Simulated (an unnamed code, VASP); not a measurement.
# SnS2 in two plane-wave programs, part 2 of 3

One calculation is typed for both programs; each brings its own data sets. How far apart do they land? The cell is taken from a series of runs on this material, whose earlier steps may have relaxed, scaled, displaced or heated it; both programs get it as it stands.

VASP 6.6.1 and the unnamed code.

So far: Set-up; the unnamed code: zone-centre phonons, PBE, pair 1; VASP: zone-centre phonons, PBE, pair 1.

### 3. VASP: zone-centre phonons, PBE, pair 1 (continued)

Level of this step: PBE; plane waves and PAW (Sn_d, S) (VASP).

Numbers of over 12 decimals in the logs are rounded to 6 here.

Parts of OUTCAR (step 3):

```text
ion  position               nearest neighbor table
   1  0.334  0.667  0.333-   3 2.65   3 2.65   2 2.65   2 2.65   3 2.68   2 2.68
   2  0.667  0.333  0.387-   1 2.65   1 2.65   1 2.68
   3  0.667  0.333  0.280-   1 2.65   1 2.65   1 2.68

  LATTYP: Found a base centered orthorhombic cell.
 ALAT       =     3.6146835412
 B/A-ratio  =     1.7840123317
 C/A-ratio  =     8.2994817273

 Subroutine GETGRP returns: Found  4 space group operations
 (whereof  2 operations were pure point group operations)

The static configuration has the point symmetry C_1h.
 The point group associated with its full space group is C_2v.

 Found     25 irreducible k-points:

   k-points           NKPTS =     25   k-points in BZ     NKDIM =     25   number of bands    NBANDS=     19

   dimension x,y,z NGX =    28 NGY =   28 NGZ =  224
   dimension x,y,z NGXF=    56 NGYF=   56 NGZF=  448

   ENCUT  =  500.0 eV  36.75 Ry    6.06 a.u.   6.59  6.74 54.70*2*pi/ulx,y,z

   NELECT =      26.0000    total number of electrons

 k-points in reciprocal lattice and weights: Automatic mesh
   0.00000000  0.00000000  0.00000000       0.012
   0.11111111 -0.00000000  0.00000000       0.049
   0.22222222  0.00000000  0.00000000       0.049
   0.33333333  0.00000000  0.00000000       0.049
   0.44444444  0.00000000  0.00000000       0.049
   0.00000000  0.11111111  0.00000000       0.025
   0.11111111  0.11111111  0.00000000       0.049
   0.22222222  0.11111111  0.00000000       0.049
   0.33333333  0.11111111  0.00000000       0.049
[...]
0.00000000  0.44444444  0.00000000       0.025
   0.11111111  0.44444444  0.00000000       0.025

 dipolmoment           0.000000      0.000000     -0.000000 electrons x Angstroem

 average (electrostatic) potential at core
       1-111.2280       2 -94.9206       3 -94.9206

  Total       -0.4472126     -1.8404357     -0.0544520      0.0000000      0.0000000      0.0000000
  in kB       -2.0492500     -8.4333777     -0.2495139      0.0000000      0.0000000      0.0000000
  external PRESSURE =      -3.5773805 kB  Pullay stress =       0.0000000 kB

  energy-cutoff  :      500.00
  volume of cell :      349.65
      direct lattice vectors                 reciprocal lattice vectors
     3.614683541  0.000000000  0.000000000     0.276649391  0.155071457  0.000000000
    -1.807341771  3.224320006  0.000000000     0.000000000  0.310142913  0.000000000
     0.000000000  0.000000000 30.000000000     0.000000000  0.000000000  0.033333333

 POSITION                                       TOTAL-FORCE (eV/Angst)
 -----------------------------------------------------------------------------------
     -0.00000      2.15121     10.00000        -0.000000     -0.000832      0.000000
      1.80734      1.07394     11.61159         0.000000      0.000416     -0.008865
      1.80734      1.07394      8.38841         0.000000      0.000416      0.008865
 -----------------------------------------------------------------------------------
    total drift:                               -0.000001      0.000876      0.000014

 Eigenvectors and eigenvalues of the dynamical matrix
 ----------------------------------------------------

   1 f  =   10.379661 THz    65.217335 2PiTHz  346.228232 cm-1    42.926810 meV
             X         Y         Z           dx          dy          dz
     -0.000000  2.151214 10.000000     0.000000   -0.015584    0.000000
      1.807342  1.073940 11.611594    -0.000000    0.015242   -0.706857
      1.807342  1.073940  8.388406    -0.000000    0.015242    0.706857

   2 f  =   10.242408 THz    64.354948 2PiTHz  341.649959 cm-1    42.359177 meV
             X         Y         Z           dx          dy          dz
     -0.000000  2.151214 10.000000     0.000000   -0.000000    0.454815
      1.807342  1.073940 11.611594    -0.000000    0.010212   -0.629656
      1.807342  1.073940  8.388406    -0.000000   -0.010212   -0.629656

   3 f  =    5.395391 THz    33.900239 2PiTHz  179.970859 cm-1    22.313533 meV
             X         Y         Z           dx          dy          dz
     -0.000000  2.151214 10.000000    -0.591414    0.000000    0.000000
      1.807342  1.073940 11.611594     0.570188   -0.000000   -0.000000
      1.807342  1.073940  8.388406     0.570188   -0.000000    0.000000

   4 f  =    5.088995 THz    31.975099 2PiTHz  169.750605 cm-1    21.046383 meV
             X         Y         Z           dx          dy          dz
     -0.000000  2.151214 10.000000     0.000000    0.592559   -0.000000
      1.807342  1.073940 11.611594    -0.000000   -0.569283   -0.018808
      1.807342  1.073940  8.388406    -0.000000   -0.569283    0.018808

   5 f/i=    0.003972 THz     0.024959 2PiTHz    0.132501 cm-1     0.016428 meV
             X         Y         Z           dx          dy          dz
     -0.000000  2.151214 10.000000     0.000000    0.805376    0.000000
      1.807342  1.073940 11.611594     0.000000    0.419147    0.000160
      1.807342  1.073940  8.388406     0.000000    0.419147   -0.000160

   6 f/i=    0.005541 THz     0.034814 2PiTHz    0.184822 cm-1     0.022915 meV
             X         Y         Z           dx          dy          dz
     -0.000000  2.151214 10.000000     0.806368   -0.000000   -0.000000
      1.807342  1.073940 11.611594     0.418193   -0.000000   -0.000000
      1.807342  1.073940  8.388406     0.418193   -0.000000    0.000000

   7 f/i=    1.667706 THz    10.478509 2PiTHz   55.628699 cm-1     6.897077 meV
             X         Y         Z           dx          dy          dz
     -0.000000  2.151214 10.000000     0.000000   -0.000000    0.890143
      1.807342  1.073940 11.611594     0.000000    0.017071    0.321762
      1.807342  1.073940  8.388406     0.000000   -0.017071    0.321762

   8 f/i=    3.727445 THz    23.420228 2PiTHz  124.334184 cm-1    15.415467 meV
             X         Y         Z           dx          dy          dz
     -0.000000  2.151214 10.000000     0.000000    0.000000    0.000000
      1.807342  1.073940 11.611594    -0.707107    0.000000    0.000000
      1.807342  1.073940  8.388406     0.707107   -0.000000    0.000000

   9 f/i=    4.160272 THz    26.139761 2PiTHz  138.771743 cm-1    17.205496 meV
             X         Y         Z           dx          dy          dz
     -0.000000  2.151214 10.000000    -0.000000    0.000000   -0.028069
      1.807342  1.073940 11.611594     0.000000    0.706827    0.001326
      1.807342  1.073940  8.388406    -0.000000   -0.706827    0.001326

 ELASTIC MODULI CONTR FROM IONIC RELAXATION (kBar)
 Direction    XX          YY          ZZ          XY          YZ          ZX
 --------------------------------------------------------------------------------
 XX          -8.0689     -6.9277    -53.7406      0.0000      0.0000      0.0000
 YY          -6.9277     -5.9628    -45.6322      0.0000      0.0000      0.0000
 ZZ         -53.7406    -45.6322   -375.2908      0.0000     -0.0000      0.0000
 XY           0.0000      0.0000      0.0000     -0.0000     -0.0000      0.0000
 YZ           0.0000      0.0000     -0.0000     -0.0000     -0.0958     -0.0000
 ZX           0.0000      0.0000      0.0000      0.0000     -0.0000      0.0000
 --------------------------------------------------------------------------------

 vacuum level on the upper side and lower side of the slab         2.242         2.242
```

The gap is read on the k-mesh alone, so it is an upper bound where the band edges lie off the mesh. Energies printed during the response cycles are not total energies of the cell.

### 4. Differences

Known differences besides the potentials themselves: fixed occupations in the unnamed code, narrow Gaussian smearing in VASP; the unnamed code cuts the interaction across the vacuum, VASP repeats the sheet with a dipole correction (LDIPOL); the cutoff is 420 eV in the unnamed code and 500 eV in VASP. Total energies have different zeros and are not compared.

Compared:

```tsv
quantity	unnamed code	VASP	difference
frequency 3 of the sorted lists (cm⁻¹)	0.0	-55.6	+55.6
```

That frequency is where the two lists differ most. Here are all the zone-centre modes by rising frequency (cm⁻¹; imaginary ones negative). Three are rigid translations and should lie at zero:

```tsv
program	modes
unnamed code	-136.5, -122.3, 0.0, 0.0, 0.0, 170.9, 181.1, 323.1, 346.5
VASP	-138.8, -124.3, -55.6, -0.2, -0.1, 169.8, 180.0, 341.6, 346.2
```

Not compared: the zone-centre modes one by one (VASP has an acoustic mode far from zero). Where the cell holds vacuum, a pressure given here is an average over it and none of the material.

### 5. VASP: zone-centre phonons, PBE, pair 2

Second derivatives magnify differences that forces hide, and they need a tight electronic threshold.

Input file INCAR:

```
SYSTEM = SnS2
PREC = Accurate
ENCUT = 500
EDIFF = 1E-08
NELM = 120
ISMEAR = 0
SIGMA = 0.01
LREAL = .FALSE.
ALGO = Normal
GGA = PE
NBANDS = 19
LORBIT = 11
LWAVE = .FALSE.
LCHARG = .FALSE.
ISIF = 2
LDIPOL = .TRUE.
IDIPOL = 3
DIPOL = 0.5 0.5 0.333
LVHAR = .TRUE.
IBRION = 8
LASPH = .TRUE.
GGA_COMPAT = .FALSE.
EFERMI = MIDGAP
NELMDL = -8
KPAR = 2
```

Input file POSCAR:

```
SnS2
1.0
    3.6869772120      0.0000000000      0.0000000000
   -1.8434886060      3.1930159288      0.0000000000
    0.0000000000      0.0000000000     30.0000000000
Sn S
1 2
Direct
    0.3333333333      0.6666666667      0.3333333333
    0.6666666667      0.3333333333      0.3870012596
    0.6666666667      0.3333333333      0.2796654071
```

Input file KPOINTS:

```
Automatic mesh
0
Gamma
9 9 1
0 0 0
```

The projector-augmented-wave data sets are Sn_d and S (PBE family, release 64).

Launch:

```bash
$ mpirun -np 2 vasp_std
```

The log of the run:

```text
[... set-up lines as in an earlier step ...]
 entering main loop
       N       E                     dE             d eps       ncg     rms          rms(c)
DAV:   1     0.177172492125E+03    0.17717E+03   -0.10404E+04   552   0.100E+03
DAV:   2     0.855789754361E+01   -0.16861E+03   -0.16513E+03   658   0.219E+02
DAV:   3    -0.123356264876E+02   -0.20894E+02   -0.20815E+02   561   0.898E+01
DAV:   4    -0.129659911589E+02   -0.63036E+00   -0.62946E+00   687   0.189E+01
[...]
DAV:  26    -0.123253328579E+02   -0.23706E-07    0.13435E-10   454   0.647E-05    0.680E-05
DAV:  27    -0.123253328834E+02   -0.25517E-07   -0.15272E-12   458   0.655E-05    0.225E-05
DAV:  28    -0.123253328858E+02   -0.24570E-08    0.28678E-10   409   0.348E-05
   1 F= -.12325333E+02 E0= -.12325333E+02  d E =0.000000E+00
 Linear response reoptimize wavefunctions to high precision
DAV:   1    -0.123253328925E+02   -0.66848E-08    0.28185E-10   443   0.302E-05
DAV:   2    -0.123253328925E+02    0.36380E-10    0.30239E-10   376   0.125E-05
 Linear response DOF=           4
 Linear response progress:
[...]
RMM:  11    -0.101347890055E+00   -0.18880E-06    0.10147E-07  3267   0.352E-05    0.164E-05
RMM:  12    -0.101347877180E+00    0.12875E-07    0.16353E-07  3319   0.182E-05    0.369E-06
RMM:  13    -0.101347880930E+00   -0.37498E-08   -0.29602E-08  3393   0.644E-06    0.837E-07
 first order change of Fermi-energy  -0.20926E-04
 force on displaced ion       2 direction 1 :  -0.069  -0.000  -0.000
 Linear response progress:
  Degree of freedom:   4/  4
       N       E                     dE             d eps       ncg     rms          rms(c)
RMM:   1    -0.163557053473E+00   -0.16356E+00   -0.10388E-01  1087   0.208E+00
RMM:   2    -0.134230574216E+00    0.29326E-01   -0.14214E-02   932   0.629E-01    0.252E-01
RMM:   3    -0.132398228829E+00    0.18323E-02   -0.59517E-03   854   0.279E-01    0.158E-01
RMM:   4    -0.131691586856E+00    0.70664E-03   -0.76723E-04   868   0.128E-01    0.545E-02
[...]
RMM:  22    -0.132196943557E+00   -0.56194E-07   -0.25272E-09   843   0.418E-06    0.507E-07
RMM:  23    -0.132196985689E+00   -0.42132E-07   -0.11164E-09   839   0.388E-06    0.257E-07
RMM:  24    -0.132196990251E+00   -0.45620E-08    0.46622E-09   608   0.263E-06    0.161E-07
 first order change of Fermi-energy  -0.40982E+00
 force on displaced ion       2 direction 3 :  -0.000   0.000 -12.331
 Linear response finished
```

Parts of OUTCAR (step 5):

```text
  Total       -1.5224744     -1.5224744     -0.0535937      0.0000000      0.0000000      0.0000000
  in kB       -6.9066555     -6.9066555     -0.2431260      0.0000000      0.0000000      0.0000000
  external PRESSURE =      -4.6854790 kB  Pullay stress =       0.0000000 kB

 POSITION                                       TOTAL-FORCE (eV/Angst)
 -----------------------------------------------------------------------------------
     -0.00000      2.12868     10.00000         0.000000      0.000000      0.000000
      1.84349      1.06434     11.61004        -0.000000      0.000000     -0.008592
      1.84349      1.06434      8.38996         0.000000      0.000000      0.008592
 -----------------------------------------------------------------------------------
    total drift:                               -0.000000      0.000000      0.000004

[... 2 further parts left out ...]
```

### 6. The unnamed code: zone-centre phonons, PBE, pair 2

The same cell, functional and mesh now go to the unnamed code, which takes its cutoff from its data sets.

The cell is taken from a series of runs on this material, whose earlier steps may have relaxed, scaled, displaced or heated it; both programs get it as it stands.

Input file input.yaml:

```yaml
crystal:
  lattice:
    - [3.686977212, 0.0, 0.0]
    - [-1.843488606, 3.1930159288, 0.0]
    - [0.0, 0.0, 30.0]
  atoms:
    - { symbol: Sn, position: [0.3333333333, 0.6666666667, 0.3333333333] }
    - { symbol: S, position: [0.6666666667, 0.3333333333, 0.3870012596] }
    - { symbol: S, position: [0.6666666667, 0.3333333333, 0.2796654071] }
  periodic: [true, true, false]
kpoints:
  mp_grid: { grid: [9, 9, 1] }
hamiltonian:
  xc: pbe
  pseudopotentials: { kind: paw, paw: { folder: soft_1 } }
scf:
  occupations: { method: fixed }
output:
  eigenvalues: true
phonons:
  method: dfpt
```

Launch:

```bash
$ dft run input.yaml --threads 4 --pin off --max-ram 16384MiB --backend cpu --events-out ev --progress --plain --runs-dir out
```

The log of the run:

```text
[...]
Crystal: 3 atoms, lattice volume = 353.177 Å³
Basis set: ecut = 420 eV, 6905 PW (Γ), exchange–correlation on 50×50×432 points (8 copies of the dense FFT grid, shifted against one another)
Bands: 17, of which v1, the nominal top of the filled ones, is band 13 counted from 1 (12 counted from 0)
Symmetry: 12 space group operations
k-points: 25 of 81 (irreducible under 2 space group operations, time reversal used)
[...]
k-point 2: bands = [... 9 lower, -8.4785, -8.0182, -7.2129, -6.8202, -4.8301, -2.7921, -1.0434, -1.0378]
  k-point 24: bands = [... 9 lower, -9.6101, -9.5977, -7.7427, -6.7801, -4.8219, -2.8647, -1.1253, -0.4137]
[...]
ASR residual: 1.067e-4 → 0.000e0 eV/Å²; symmetrization residual: 7.003e-6 eV/Å²
  ASR residual per site (eV/Å²): 1.07e-4 5.57e-5 5.57e-5
  Γ frequencies (cm⁻¹): -132.54 -132.54 0.00 0.00 0.00 173.40 173.40 319.26 345.24
[...]
[key lines of the parts left out:]
SCF converged after 10 iterations
Free energy (F): -7828.670937 eV
Fermi energy:    -6.557478 eV
```

Wall time 30 s (4 threads of Arm Neoverse V1, shared host); peak memory 1 GiB.

### 7. Side by side

The two programs side by side:

```tsv
quantity	unnamed code	VASP	difference
frequency 3 of the sorted lists (cm⁻¹)	0.0	-55.7	+55.7
```

That frequency is where the two lists differ most. Here are all the zone-centre modes by rising frequency (cm⁻¹; imaginary ones negative). Three are rigid translations and should lie at zero:

```tsv
program	modes
unnamed code	-132.5, -132.5, 0.0, 0.0, 0.0, 173.4, 173.4, 319.3, 345.2
VASP	-134.5, -134.5, -55.7, -0.1, -0.1, 172.4, 172.4, 338.0, 345.0
```

Not compared: the zone-centre modes one by one (VASP has an acoustic mode far from zero). Where the cell holds vacuum, a pressure given here is an average over it and none of the material.

### A fault in the set-up: the dipole correction in a response run

The input of VASP's phonon run in step 5 combines linear response (IBRION = 8) with the dipole correction (LDIPOL). VASP doesn't warn of that, but in this version the combination can spoil the modes that move atoms along the normal. The modes show it: a free slab can be moved in any direction at no cost, so three of them must be zero, yet only two lie within 10 cm⁻¹ of zero.

The rerun leaves the dipole correction out. Changes to INCAR:

```diff
-LDIPOL = .TRUE.
-IDIPOL = 3
-DIPOL = 0.5 0.5 0.333
-LVHAR = .TRUE.
-KPAR = 2
+KPAR = 4
```

KPAR shares the k points among the ranks. The runs of the test:

| run | LDIPOL |
| --- | --- |
| first run | on |
| rerun | off |
| finite displacements | on |

The modes in cm⁻¹, with imaginary ones negative and each column sorted, so that a row need not be the same vibration throughout:

| no. | first run | rerun | finite displacements | unnamed code, unchanged |
| --- | --- | --- | --- | --- |
| 1 | -134.5 | -134.5 | -134.6 | -132.5 |
| 2 | -134.5 | -134.5 | -134.6 | -132.5 |
| 3 | -55.7 | -0.1 | -0.1 | 0.0 |
| 4 | -0.1 | -0.1 | -0.1 | 0.0 |
| 5 | -0.1 | -0.1 | -0.1 | 0.0 |
| 6 | 172.4 | 172.4 | 172.3 | 173.4 |
| 7 | 172.4 | 172.4 | 172.3 | 173.4 |
| 8 | 338.0 | 319.3 | 320.0 | 319.3 |
| 9 | 345.0 | 344.8 | 344.9 | 345.2 |

Finite displacements (IBRION = 6) are an independent check, and do work with the dipole correction. Row by row, the rerun and that check differ by at most 0.7 cm⁻¹. The first run was on 2 MPI ranks of Intel Xeon Platinum 8375C at 2.90GHz (Ice Lake), shared host. The new runs used another build of VASP 6.6.1, on 4 MPI ranks of AMD EPYC (Zen 4) in a virtual machine, shared host.

Other runs of this study shared this setting, and were rerun too (modes are numbered from the lowest):

| run | quantity | first | rerun |
| --- | --- | --- | --- |
| PBE phonon run, first cell vector 3.615 Å | mode 3 (cm⁻¹) | -55.6 | -0.2 |
|  | mode 8 (cm⁻¹) | 341.6 | 323.0 |

Row by row, the first run and the rerun differ most at no. 3 (-55.7 against -0.1 cm⁻¹) and no. 8 (338.0 against 319.3 cm⁻¹). Row by row, the rerun and the unnamed code differ by at most 2.0 cm⁻¹. The new values replace the first ones. The other numbers above are still those of the first settings.

(Part 2 of 3 ends here.)

[Lines on the potential files, build, host, timing and source positions are cut from VASP's logs without a mark.]

[Logs are printed without paths, hosts, clocks, repeated set-up lines and the standing remarks that a program may print on its own settings, such as how far it seeks lower states.]

[Hosts, paths, dates, database ids (printed as entryN), source tags and the programs' standing remarks are cut or masked in the printed files.]

[VASP runs that did not converge can be left out without a line of their own.]
